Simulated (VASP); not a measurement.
Crystal: Si5O.

```
Si O
1.0
     2.78104    0.00000    0.00000
    -1.39052    2.40845    0.00000
     0.00000    0.00000   11.69732
Si O
5 1
Cartesian
  1.3905 0.8028 10.1458
  0.0000 0.0000 7.9159
  1.3905 0.8028 5.8487
  0.0000 0.0000 3.7814
  1.3905 0.8028 1.5516
  0.0000 0.0000 0.0000
```

The cell was built from a structure type or drawn by symmetry, and may not be a known phase.

| Property | Result |
| --- | --- |
| Program | VASP 6.6.1 |
| Task | relaxation of cell and atoms |
| Functional | PBE |
| Potentials or basis | VASP PAW PBE potentials, release 64 (Si, O) |
| Cutoff | 600 eV |
| k mesh | 18 × 18 × 4 |
| Occupations | gaussian, width 0.1 eV |
| Spin | no spin polarisation |

At the start: pressure -0.7 GPa; volume 13.06 Å³/atom.

Q: Where does the relaxation end?

A: Over 11 steps the energy falls by 12.6 meV/atom and the volume is 12.88 Å³/atom (-1.3 %); space group P-6m2 (No. 187, to 0.1 Å) before and after.

The path:
```tsv
step	energy change (eV)	largest force (eV/Å)	pressure (GPa)	volume (Å³)
1	0.0000	0.2884	-0.68	78.35
2	-0.0576	0.3000	-0.67	77.71
3	-0.0615	0.3590	-0.62	77.53
4	-0.0616	0.3735	-0.60	77.50
5	-0.0720	0.1027	0.67	76.77
6	-0.0720	0.1004	0.77	76.72
7	-0.0749	0.0533	0.13	77.29
8	-0.0751	0.0387	-0.08	77.47
9	-0.0753	0.0253	-0.09	77.43
10	-0.0754	0.0194	-0.09	77.40
11	-0.0755	0.0060	0.05	77.29
```

Final structure:
```
Si O
1.0
     2.73017    0.00000    0.00000
    -1.36509    2.36440    0.00000
     0.00000    0.00000   11.97387
Si O
5 1
Cartesian
  1.3651 0.7881 10.4176
  -1.3651 2.3644 8.1512
  1.3651 0.7881 5.9869
  0.0000 0.0000 3.8227
  1.3651 0.7881 1.5563
  0.0000 0.0000 0.0000
```

Caveat: the highest band isn't always empty, so the run may have too few bands.

Timing: the PBE cell relaxation behind this (6 atoms in its input) needed 6.4 min of wall time on one MPI rank of Intel Xeon 6975P-C (Granite Rapids). Command: `mpirun -np 1 vasp_std > vasp.out`. The host was shared with other jobs.

Refining the calculation:

There is a warning in the output of the VASP run above:

```
Your highest band is occupied at some k-points! Unless you are
performing a calculation for an insulator or semiconductor, without
unoccupied bands, you have included TOO FEW BANDS!! Please increase
the parameter NBANDS in file INCAR to ensure that the highest band
is unoccupied at all k-points. It is always recommended to include
a few unoccupied bands to accelerate the convergence of
molecular-dynamics runs (even for insulators or semiconductors),
since the presence of unoccupied bands improves wavefunction
prediction and helps to suppress 'band-crossings'.
```

With 17 bands the highest one wasn't always empty. A run without an empty band can't tell whether further states should be occupied, and if they should, its results are off.

So the calculation was run again with this line in the INCAR, all else as before:

```
NBANDS = 24
```

The warning no longer appears.

|  | first run | second run |
| --- | --- | --- |
| relaxed volume per atom (Å³) | 12.88 | 12.88 |
| relaxed length of the first cell vector (Å) | 2.730 | 2.729 |
| relaxed length of the third cell vector (Å) | 11.974 | 11.979 |

Here the values hardly move, which could only be known by checking. The table's cell vectors are those of the input file, which needn't be the axes named or drawn above.

Both runs used VASP 6.6.1, the later one in a build with local bug fixes. The second took 14 min on one core of an Intel Xeon 6975P-C, on a shared host.
